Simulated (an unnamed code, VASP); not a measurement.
# Mo2N in two plane-wave programs

Aim: how closely do two programs agree when they are given the same cell, functional and k mesh? The cell is taken from a series of runs on this material, whose earlier steps may have relaxed, scaled, displaced or heated it; both programs get it as it stands.

Program: the unnamed code. Level of theory: plane waves, with VASP 6.6.1 beside it; PBE. Results are calculated unless marked as measured.

## (1) The starting structure

The cell holds 3 atoms: 1 N and 2 Mo. Its edges and angles: a = 2.857 Å, b = 2.815 Å, c = 28.600 Å, α = 90.0°, β = 90.0°, γ = 120.5°. Vacuum lies along c.

Coordinates:

```
N Mo
1.0
     2.85717    0.00000    0.00000
    -1.42858    2.42586    0.00000
     0.00000    0.00000   28.60000
N Mo
1 2
Direct
  0.00000 0.00000 0.34965
  0.33639 0.67278 0.39712
  0.66361 0.32722 0.30218
```

## (2) VASP: zone-centre phonons, PBE

Second derivatives magnify differences that forces hide, and they need a tight electronic threshold.

Lines of VASP's logs that name or quote its potential files are left out.

The input, INCAR:

```
SYSTEM = Mo2N
PREC = Accurate
ENCUT = 600
EDIFF = 1E-08
NELM = 120
ISMEAR = 1
SIGMA = 0.2
LREAL = .FALSE.
ALGO = Normal
GGA = PE
NBANDS = 22
LASPH = .TRUE.
LORBIT = 11
LWAVE = .FALSE.
LCHARG = .FALSE.
ISIF = 2
LDIPOL = .TRUE.
IDIPOL = 3
DIPOL = 0.5 0.5 0.35
LVHAR = .TRUE.
IBRION = 8
GGA_COMPAT = .FALSE.
NELMDL = -8
KPAR = 2
```

The input, POSCAR:

```
Mo2N
1.0
    2.8571683510      0.0000000000      0.0000000000
   -1.4285841755      2.4258631126      0.0000000000
    0.0000000000      0.0000000000     28.6000000000
N Mo
1 2
Direct
    0.0000000000      0.0000000000      0.3496503497
    0.3363899300      0.6727798600      0.3971241927
    0.6636100700      0.3272201400      0.3021765067
```

The input, KPOINTS:

```
Automatic mesh
0
Gamma
18 18 1
0 0 0
```

PAW data sets: N and Mo_sv (PBE family, release 64).

Command:

```bash
mpirun -np 2 vasp_std
```

Numbers of over 12 decimals in the logs are rounded to 6 here.

What it wrote:

```text
[banner, memory and clock lines left out]
running    2 mpi-ranks, on    1 nodes
 distrk:  each k-point on    1 cores,    2 groups
 distr:  one band on    1 cores,    1 groups

 POSCAR found type information on POSCAR N Mo
 POSCAR found :  2 types and       3 ions
 LDA part: xc-table for (Slater+PW92), standard interpolation
 POSCAR, INCAR and KPOINTS ok, starting setup
 FFT: planning ... GRIDC
 FFT: planning ... GRID_SOFT
 FFT: planning ... GRID
 WAVECAR not read
 entering main loop
       N       E                     dE             d eps       ncg     rms          rms(c)
DAV:   1     0.304560608724E+03    0.30456E+03   -0.19695E+04  5404   0.134E+03
DAV:   2    -0.127418406946E+02   -0.31730E+03   -0.30695E+03  5208   0.354E+02
DAV:   3    -0.311625031344E+02   -0.18421E+02   -0.17590E+02  5064   0.761E+01
DAV:   4    -0.318231315436E+02   -0.66063E+00   -0.63638E+00  5042   0.128E+01
DAV:   5    -0.318434747464E+02   -0.20343E-01   -0.20293E-01  5078   0.188E+00
DAV:   6    -0.318442625404E+02   -0.78779E-03   -0.78749E-03  5334   0.294E-01
DAV:   7    -0.318442731094E+02   -0.10569E-04   -0.10568E-04  5140   0.324E-02
DAV:   8    -0.318442733151E+02   -0.20571E-06   -0.20585E-06  5270   0.467E-03    0.293E+01
DAV:   9    -0.285415717530E+02    0.33027E+01   -0.22666E+01  4714   0.324E+01    0.840E+00
DAV:  10    -0.281850265822E+02    0.35655E+00   -0.36871E+00  4662   0.119E+01    0.667E+00
DAV:  11    -0.280347801226E+02    0.15025E+00   -0.76166E-01  4570   0.645E+00    0.534E-01
DAV:  12    -0.280324331792E+02    0.23469E-02   -0.37126E-02  4592   0.158E+00    0.247E-01
DAV:  13    -0.280317584715E+02    0.67471E-03   -0.21031E-03  5314   0.358E-01    0.828E-02
DAV:  14    -0.280315281874E+02    0.23028E-03   -0.32582E-04  4938   0.121E-01    0.392E-02
[...]
DAV:  22    -0.280316976091E+02   -0.98105E-05   -0.45046E-07  3770   0.185E-03    0.385E-04
DAV:  23    -0.280317032595E+02   -0.56504E-05   -0.22501E-07  3702   0.135E-03    0.241E-04
DAV:  24    -0.280317052903E+02   -0.20308E-05   -0.64843E-08  3586   0.635E-04    0.103E-04
DAV:  25    -0.280317062466E+02   -0.95625E-06   -0.32138E-08  3050   0.405E-04    0.463E-05
DAV:  26    -0.280317063515E+02   -0.10490E-06   -0.22436E-09  2860   0.175E-04    0.303E-05
DAV:  27    -0.280317063962E+02   -0.44680E-07   -0.44332E-10  2572   0.900E-05    0.890E-06
DAV:  28    -0.280317064118E+02   -0.15670E-07   -0.23500E-10  2608   0.565E-05    0.526E-06
DAV:  29    -0.280317064135E+02   -0.16494E-08    0.21226E-10  2242   0.236E-05
   1 F= -.28031706E+02 E0= -.28031001E+02  d E =-.211539E-02
 Linear response reoptimize wavefunctions to high precision
DAV:   1    -0.280317064147E+02   -0.12019E-08    0.24055E-10  2458   0.146E-05
DAV:   2    -0.280317064147E+02   -0.36380E-10    0.26289E-10  2158   0.601E-06
 Linear response DOF=           6
 Linear response progress:
  Degree of freedom:   1/  6
       N       E                     dE             d eps       ncg     rms          rms(c)
RMM:   1    -0.239374538108E+00   -0.23937E+00    0.46568E-02  8533   0.236E+00
RMM:   2    -0.225605476310E+00    0.13769E-01   -0.19840E-02  6296   0.598E-01    0.276E-01
RMM:   3    -0.226814440144E+00   -0.12090E-02   -0.34349E-03  6859   0.211E-01    0.147E-01
RMM:   4    -0.228397676335E+00   -0.15832E-02   -0.74436E-04  6593   0.133E-01    0.274E-02
RMM:   5    -0.228427650722E+00   -0.29974E-04   -0.62883E-05  7574   0.351E-02    0.633E-03
RMM:   6    -0.228382513121E+00    0.45138E-04   -0.55244E-06  7381   0.840E-03    0.218E-03
RMM:   7    -0.228377796336E+00    0.47168E-05   -0.10742E-06  6993   0.280E-03    0.638E-04
RMM:   8    -0.228382019311E+00   -0.42230E-05   -0.21579E-07  7908   0.108E-03    0.280E-04
RMM:   9    -0.228385598359E+00   -0.35790E-05   -0.69413E-08  7268   0.421E-04    0.730E-05
RMM:  10    -0.228384702942E+00    0.89542E-06   -0.71067E-08  7777   0.138E-04    0.175E-05
RMM:  11    -0.228384680972E+00    0.21970E-07   -0.97383E-08  7564   0.445E-05    0.610E-06
RMM:  12    -0.228384639691E+00    0.41281E-07   -0.21013E-08  7675   0.145E-05    0.311E-06
RMM:  13    -0.228384643986E+00   -0.42951E-08   -0.14172E-08  6734   0.685E-06    0.121E-06
 first order change of Fermi-energy   0.16767E-01
 force on displaced ion       1 direction 1 :  -2.627   0.000   0.000
 Linear response progress:
  Degree of freedom:   2/  6
[...]
RMM:   1    -0.327184830788E+00   -0.32718E+00   -0.14239E-01 11562   0.338E+00
RMM:   2    -0.294060353291E+00    0.33124E-01   -0.35248E-02  6116   0.114E+00    0.103E+00
RMM:   3    -0.736653214642E+00   -0.44259E+00   -0.62911E-01  8645   0.232E+00    0.368E+00
RMM:   4    -0.266416689996E+00    0.47024E+00   -0.21042E-01  7487   0.191E+00    0.393E-01
RMM:   5    -0.268104183209E+00   -0.16875E-02   -0.12061E-02  6522   0.425E-01    0.261E-01
RMM:   6    -0.267255741787E+00    0.84844E-03   -0.94925E-04  5661   0.185E-01    0.185E-02
RMM:   7    -0.267243895308E+00    0.11846E-04   -0.11551E-04  7149   0.464E-02    0.949E-03
RMM:   8    -0.267222541158E+00    0.21354E-04   -0.14662E-05  6892   0.117E-02    0.343E-03
RMM:   9    -0.267246166452E+00   -0.23625E-04   -0.43291E-06  7156   0.463E-03    0.208E-03
RMM:  10    -0.267260823600E+00   -0.14657E-04   -0.27435E-06  6555   0.262E-03    0.861E-04
[...]
RMM:   6    -0.534664189877E+00    0.27693E-03   -0.22552E-04 13737   0.651E-02    0.699E-03
RMM:   7    -0.534787963311E+00   -0.12377E-03   -0.49347E-05 14959   0.265E-02    0.332E-03
RMM:   8    -0.534837891011E+00   -0.49928E-04   -0.29598E-05 15674   0.109E-02    0.189E-03
RMM:   9    -0.534889713593E+00   -0.51823E-04   -0.45982E-05 14523   0.673E-03    0.335E-04
RMM:  10    -0.534887008649E+00    0.27049E-05   -0.34750E-05 15948   0.344E-03    0.198E-04
RMM:  11    -0.534887500638E+00   -0.49199E-06   -0.24332E-05 15967   0.207E-03    0.131E-04
RMM:  12    -0.534888297436E+00   -0.79680E-06   -0.15678E-05 14757   0.144E-03    0.366E-05
RMM:  13    -0.534887384810E+00    0.91263E-06   -0.10599E-05 14855   0.917E-04    0.682E-05
RMM:  14    -0.534887543146E+00   -0.15834E-06   -0.70674E-06 16820   0.587E-04    0.878E-05
RMM:  15    -0.534887340968E+00    0.20218E-06   -0.45706E-06 14602   0.399E-04    0.115E-04
RMM:  16    -0.534887338834E+00    0.21347E-08   -0.31038E-06 16160   0.267E-04    0.129E-04
RMM:  17    -0.534887379331E+00   -0.40497E-07   -0.20436E-06 14388   0.185E-04    0.137E-04
RMM:  18    -0.534887436898E+00   -0.57567E-07   -0.13678E-06 14645   0.133E-04    0.146E-04
RMM:  19    -0.534887214396E+00    0.22250E-06   -0.89958E-07 14034   0.105E-04    0.164E-04
RMM:  20    -0.534887020066E+00    0.19433E-06   -0.67508E-07 15425   0.783E-05    0.178E-04
RMM:  21    -0.534886911584E+00    0.10848E-06   -0.47383E-07 16073   0.541E-05    0.186E-04
RMM:  22    -0.534886864528E+00    0.47055E-07   -0.34385E-07 16716   0.365E-05    0.190E-04
 first order change of Fermi-energy  -0.89070E-02
 force on displaced ion       2 direction 1 :  -3.148   0.010   0.036
 Linear response progress:
  Degree of freedom:   5/  6
       N       E                     dE             d eps       ncg     rms          rms(c)
RMM:   1    -0.734438673758E+00   -0.73444E+00    0.37596E+00  4206   0.207E+01
RMM:   2    -0.534234435179E+00    0.20020E+00   -0.30174E-01  5815   0.385E+00    0.207E-01
RMM:   3    -0.532359969904E+00    0.18745E-02   -0.12164E-02  7845   0.630E-01    0.114E-01
[... 3 lines left out ...]
RMM:   7    -0.530663632556E+00   -0.43603E-04   -0.34691E-05  7677   0.192E-02    0.346E-03
RMM:   8    -0.530711108630E+00   -0.47476E-04   -0.14583E-05  8042   0.960E-03    0.229E-03
RMM:   9    -0.530775460175E+00   -0.64352E-04   -0.12855E-05  7630   0.659E-03    0.800E-04
RMM:  10    -0.530764699252E+00    0.10761E-04   -0.81150E-06  7829   0.339E-03    0.208E-04
RMM:  11    -0.530765594308E+00   -0.89506E-06   -0.53122E-06  9113   0.172E-03    0.135E-04
RMM:  12    -0.530766334474E+00   -0.74017E-06   -0.37838E-06  8592   0.996E-04    0.100E-04
RMM:  13    -0.530767924236E+00   -0.15898E-05   -0.23836E-06  7876   0.739E-04    0.253E-05
RMM:  14    -0.530768044068E+00   -0.11983E-06   -0.14797E-06  9357   0.435E-04    0.124E-05
RMM:  15    -0.530768136029E+00   -0.91961E-07   -0.10736E-06  8657   0.273E-04    0.182E-05
RMM:  16    -0.530768433301E+00   -0.29727E-06   -0.61956E-07  8095   0.196E-04    0.130E-05
RMM:  17    -0.530768571469E+00   -0.13817E-06   -0.46869E-07  8773   0.134E-04    0.944E-06
RMM:  18    -0.530768978522E+00   -0.40705E-06   -0.32106E-07  7719   0.113E-04    0.102E-05
RMM:  19    -0.530768815268E+00    0.16325E-06   -0.20840E-07  7210   0.693E-05    0.211E-06
RMM:  20    -0.530768860476E+00   -0.45209E-07   -0.16489E-07  8589   0.439E-05    0.144E-06
RMM:  21    -0.530768868051E+00   -0.75746E-08   -0.10606E-07  8128   0.294E-05    0.194E-06
RMM:  22    -0.530768889510E+00   -0.21459E-07   -0.70814E-08  7760   0.219E-05    0.128E-06
RMM:  23    -0.530768916753E+00   -0.27244E-07   -0.39828E-08  8065   0.160E-05    0.354E-07
RMM:  24    -0.530768921100E+00   -0.43470E-08   -0.32770E-08  6068   0.108E-05    0.263E-07
 first order change of Fermi-energy  -0.34090E-01
 force on displaced ion       2 direction 2 :   0.000  -3.285  -0.119
 Linear response progress:
  Degree of freedom:   6/  6
       N       E                     dE             d eps       ncg     rms          rms(c)
RMM:   1    -0.119312200348E+01   -0.11931E+01    0.37399E+00  5197   0.205E+01
RMM:   2    -0.100564592561E+01    0.18748E+00   -0.55770E-01  5867   0.411E+00    0.221E+00
RMM:   3    -0.413060388968E+01   -0.31250E+01   -0.25198E+00  8083   0.628E+00    0.102E+01
RMM:   4    -0.785899253235E+00    0.33447E+01   -0.13833E+00  8421   0.495E+00    0.625E-01
RMM:   5    -0.776603237772E+00    0.92960E-02   -0.61768E-02  7970   0.109E+00    0.185E-01
RMM:   6    -0.777487660514E+00   -0.88442E-03   -0.81272E-03  8541   0.371E-01    0.630E-02
RMM:   7    -0.777934170145E+00   -0.44651E-03   -0.15311E-03  8526   0.145E-01    0.388E-02
RMM:   8    -0.778099890452E+00   -0.16572E-03   -0.33954E-05  8479   0.725E-02    0.153E-02
RMM:   9    -0.778189684661E+00   -0.89794E-04   -0.93714E-05  8153   0.352E-02    0.844E-03
RMM:  10    -0.778330807628E+00   -0.14112E-03    0.23612E-05  7592   0.217E-02    0.474E-03
RMM:  11    -0.778362287425E+00   -0.31480E-04    0.29482E-05  8357   0.121E-02    0.178E-03
RMM:  12    -0.778401787169E+00   -0.39500E-04    0.13759E-05  7466   0.883E-03    0.117E-03
RMM:  13    -0.778411036898E+00   -0.92497E-05    0.21167E-05  8212   0.489E-03    0.583E-04
RMM:  14    -0.778400651575E+00    0.10385E-04    0.16552E-05  7845   0.324E-03    0.706E-04
[...]
RMM:  20    -0.778368829793E+00   -0.15385E-05    0.17589E-06  8098   0.233E-04    0.325E-05
RMM:  21    -0.778370302002E+00   -0.14722E-05    0.12259E-06  7903   0.180E-04    0.225E-05
RMM:  22    -0.778371883230E+00   -0.15812E-05    0.67119E-07  7721   0.127E-04    0.144E-05
RMM:  23    -0.778372752357E+00   -0.86913E-06    0.49011E-07  7916   0.820E-05    0.954E-06
RMM:  24    -0.778373153243E+00   -0.40089E-06    0.27676E-07  7584   0.633E-05    0.164E-06
RMM:  25    -0.778373205293E+00   -0.52051E-07    0.20548E-07  7470   0.344E-05    0.237E-06
RMM:  26    -0.778373214122E+00   -0.88287E-08    0.15133E-07  7762   0.221E-05    0.221E-06
RMM:  27    -0.778373220060E+00   -0.59379E-08    0.74420E-08  5674   0.144E-05    0.274E-06
 first order change of Fermi-energy  -0.47170E+00
 force on displaced ion       2 direction 3 :  -0.000  -0.094 -42.341
 Linear response finished
```

OUTCAR, selected parts (step 2):

```text
ion  position               nearest neighbor table
   1  0.000  0.000  0.350-   2 2.12   3 2.12   3 2.12   2 2.12   2 2.12   3 2.12
   2  0.336  0.673  0.397-   1 2.12   1 2.12   1 2.12   3 3.15   3 3.18   3 3.18
   3  0.664  0.327  0.302-   1 2.12   1 2.12   1 2.12   2 3.15   2 3.18   2 3.18

  LATTYP: Found a base centered orthorhombic cell.
 ALAT       =     2.8571683510
 B/A-ratio  =     1.6980890270
 C/A-ratio  =    10.0099106831

 Subroutine GETGRP returns: Found  4 space group operations
 (whereof  2 operations were pure point group operations)

The static configuration has the point symmetry C_1h.
 The point group associated with its full space group is C_2h.

 Found     91 irreducible k-points:

   k-points           NKPTS =     91   k-points in BZ     NKDIM =     91   number of bands    NBANDS=     22

   dimension x,y,z NGX =    24 NGY =   24 NGZ =  240
   dimension x,y,z NGXF=    48 NGYF=   48 NGZF=  480

   ENCUT  =  600.0 eV  44.10 Ry    6.64 a.u.   5.71  5.62 57.12*2*pi/ulx,y,z

   NELECT =      33.0000    total number of electrons

 k-points in reciprocal lattice and weights: Automatic mesh
   0.00000000  0.00000000  0.00000000       0.003
   0.05555556  0.00000000  0.00000000       0.012
   0.11111111  0.00000000  0.00000000       0.012
   0.16666667  0.00000000  0.00000000       0.012
   0.22222222  0.00000000  0.00000000       0.012
   0.27777778  0.00000000  0.00000000       0.012
   0.33333333  0.00000000  0.00000000       0.012
   0.38888889  0.00000000  0.00000000       0.012
   0.44444444  0.00000000  0.00000000       0.012
[...]
0.11111111  0.44444444  0.00000000       0.006
   0.00000000  0.50000000  0.00000000       0.003

 dipolmoment           0.000000      0.000000     -0.000000 electrons x Angstroem

 average (electrostatic) potential at core
       1 -72.4298       2 -83.9460       3 -83.9460

  Total       -0.5172069     -0.1029665      0.0574033      0.0000000     -0.0003578      0.0000000
  in kB       -4.1802930     -0.8322202      0.4639588      0.0000000     -0.0028917      0.0000000
  external PRESSURE =      -1.5161848 kB  Pullay stress =       0.0000000 kB

  energy-cutoff  :      600.00
  volume of cell :      198.23
      direct lattice vectors                 reciprocal lattice vectors
     2.857168351  0.000000000  0.000000000     0.349996877  0.206112207  0.000000000
    -1.428584175  2.425863113  0.000000000     0.000000000  0.412224414  0.000000000
     0.000000000  0.000000000 28.600000000     0.000000000  0.000000000  0.034965035

 POSITION                                       TOTAL-FORCE (eV/Angst)
 -----------------------------------------------------------------------------------
      0.00000      0.00000     10.00000         0.000000      0.000000      0.000000
      0.00000      1.63207     11.35775         0.000000     -0.000224      0.044274
      1.42858      0.79379      8.64225        -0.000000      0.000224     -0.044274
 -----------------------------------------------------------------------------------
    total drift:                               -0.000000     -0.000007     -0.000048

 Eigenvectors and eigenvalues of the dynamical matrix
 ----------------------------------------------------

   1 f  =   20.196392 THz   126.897674 2PiTHz  673.679123 cm-1    83.525528 meV
             X         Y         Z           dx          dy          dz
      0.000000  0.000000 10.000000     0.000000   -0.010676   -0.555729
      0.000000  1.632072 11.357752     0.000000    0.002139    0.587811
      1.428584  0.793791  8.642248    -0.000000    0.002139    0.587811

   2 f  =    7.020323 THz    44.109992 2PiTHz  234.172776 cm-1    29.033711 meV
             X         Y         Z           dx          dy          dz
      0.000000  0.000000 10.000000    -0.964621    0.000000    0.000000
      0.000000  1.632072 11.357752     0.186421   -0.000000   -0.000000
      1.428584  0.793791  8.642248     0.186421   -0.000000    0.000000

   3 f  =    6.302199 THz    39.597883 2PiTHz  210.218723 cm-1    26.063788 meV
             X         Y         Z           dx          dy          dz
      0.000000  0.000000 10.000000     0.000000    0.965973    0.001906
      0.000000  1.632072 11.357752    -0.000000   -0.182591    0.010338
      1.428584  0.793791  8.642248     0.000000   -0.182591    0.010338

   4 f  =    5.462106 THz    34.319424 2PiTHz  182.196241 cm-1    22.589445 meV
             X         Y         Z           dx          dy          dz
      0.000000  0.000000 10.000000    -0.000000    0.000000   -0.000000
      0.000000  1.632072 11.357752     0.000000    0.005972    0.707082
      1.428584  0.793791  8.642248    -0.000000   -0.005972   -0.707082

   5 f  =    3.753083 THz    23.581313 2PiTHz  125.189358 cm-1    15.521495 meV
             X         Y         Z           dx          dy          dz
      0.000000  0.000000 10.000000    -0.000000   -0.000000   -0.000000
      0.000000  1.632072 11.357752     0.000000   -0.707082    0.005972
      1.428584  0.793791  8.642248    -0.000000    0.707082   -0.005972

   6 f  =    3.551319 THz    22.313593 2PiTHz  118.459240 cm-1    14.687067 meV
             X         Y         Z           dx          dy          dz
      0.000000  0.000000 10.000000     0.000000   -0.000000    0.000000
      0.000000  1.632072 11.357752    -0.707107   -0.000000    0.000000
      1.428584  0.793791  8.642248     0.707107    0.000000   -0.000000

   7 f/i=    0.016473 THz     0.103504 2PiTHz    0.549484 cm-1     0.068127 meV
             X         Y         Z           dx          dy          dz
      0.000000  0.000000 10.000000     0.000000   -0.258254    0.000065
      0.000000  1.632072 11.357752     0.000000   -0.683120    0.000171
      1.428584  0.793791  8.642248     0.000000   -0.683120    0.000171

   8 f/i=    0.020814 THz     0.130779 2PiTHz    0.694285 cm-1     0.086080 meV
             X         Y         Z           dx          dy          dz
      0.000000  0.000000 10.000000     0.263639    0.000000   -0.000000
      0.000000  1.632072 11.357752     0.682090    0.000000    0.000000
      1.428584  0.793791  8.642248     0.682090    0.000000   -0.000000

   9 f/i=   17.632979 THz   110.791274 2PiTHz  588.172868 cm-1    72.924109 meV
             X         Y         Z           dx          dy          dz
      0.000000  0.000000 10.000000     0.000000   -0.009331    0.831362
      0.000000  1.632072 11.357752     0.000000    0.001902    0.392902
      1.428584  0.793791  8.642248     0.000000    0.001902    0.392902

 ELASTIC MODULI CONTR FROM IONIC RELAXATION (kBar)
 Direction    XX          YY          ZZ          XY          YZ          ZX
 --------------------------------------------------------------------------------
 XX        -428.8166   -318.3389   -328.8207      0.0000     49.9498     -0.0000
 YY        -318.3389   -378.0745   -307.3352      0.0000    -53.9748     -0.0000
 ZZ        -328.8207   -307.3352   -280.3475      0.0000     -2.3148     -0.0000
 XY           0.0000      0.0000      0.0000    -49.9656     -0.0000     71.0038
 YZ          49.9498    -53.9748     -2.3148     -0.0000    -64.3096      0.0000
 ZX          -0.0000     -0.0000     -0.0000     71.0038      0.0000   -100.9002
 --------------------------------------------------------------------------------

 vacuum level on the upper side and lower side of the slab         3.315         3.315
```

This run has no spin polarisation, so a moment on Mo, if there is one, isn't seen. Its electron count is odd, so without a moment it is a metal by construction. Energies printed during the response cycles are not total energies of the cell.

## Correction: the dipole correction in a response run

The input of VASP's phonon run in step 2 combines linear response (IBRION = 8) with the dipole correction (LDIPOL). VASP doesn't warn of that, but in this version the combination can spoil the modes that move atoms along the normal. The modes show it: a free slab can be moved in any direction at no cost, so three of them must be zero, yet only two lie within 10 cm⁻¹ of zero.

The rerun leaves the dipole correction out. Changes to INCAR:

```diff
-LDIPOL = .TRUE.
-IDIPOL = 3
-DIPOL = 0.5 0.5 0.35
-LVHAR = .TRUE.
-KPAR = 2
+KPAR = 16
```

KPAR shares the k points among the ranks. Before and after:

| run | LDIPOL |
| --- | --- |
| first run | on |
| rerun | off |
| finite displacements | on |

The modes in cm⁻¹, with imaginary ones negative and each column sorted, so that a row need not be the same vibration throughout:

| no. | first run | rerun | finite displacements |
| --- | --- | --- | --- |
| 1 | -588.2 | -0.9 | -0.2 |
| 2 | -0.7 | -0.3 | -0.1 |
| 3 | -0.5 | 0.0 | 0.0 |
| 4 | 118.5 | 117.6 | 117.4 |
| 5 | 125.2 | 125.2 | 124.8 |
| 6 | 182.2 | 183.0 | 182.5 |
| 7 | 210.2 | 210.0 | 207.1 |
| 8 | 234.2 | 234.0 | 232.5 |
| 9 | 673.7 | 608.8 | 609.0 |

Finite displacements (IBRION = 6) are an independent check, and do work with the dipole correction. Row by row, the rerun and that check differ by at most 2.9 cm⁻¹. The first run was on 2 MPI ranks of AMD EPYC 7R43 (Zen 3), shared host. The new runs used another build of VASP 6.6.1, on 16 MPI ranks of AMD EPYC (Zen 4) in a virtual machine, shared host.

Row by row, the first run and the rerun differ most at no. 1 (-588.2 against -0.9 cm⁻¹) and no. 9 (673.7 against 608.8 cm⁻¹). The new values replace the first ones. The other numbers above are still those of the first settings.

[end of part 1 of 2]

[Lines on the potential files, build, host, timing and source positions are cut from VASP's logs without a mark.]

[Logs are printed without paths, hosts, clocks, repeated set-up lines and the standing remarks that a program may print on its own settings, such as how far it seeks lower states.]

[Hosts, paths, dates, database ids (printed as entryN), source tags and the programs' standing remarks are cut or masked in the printed files.]

[VASP runs that did not converge can be left out without a line of their own.]
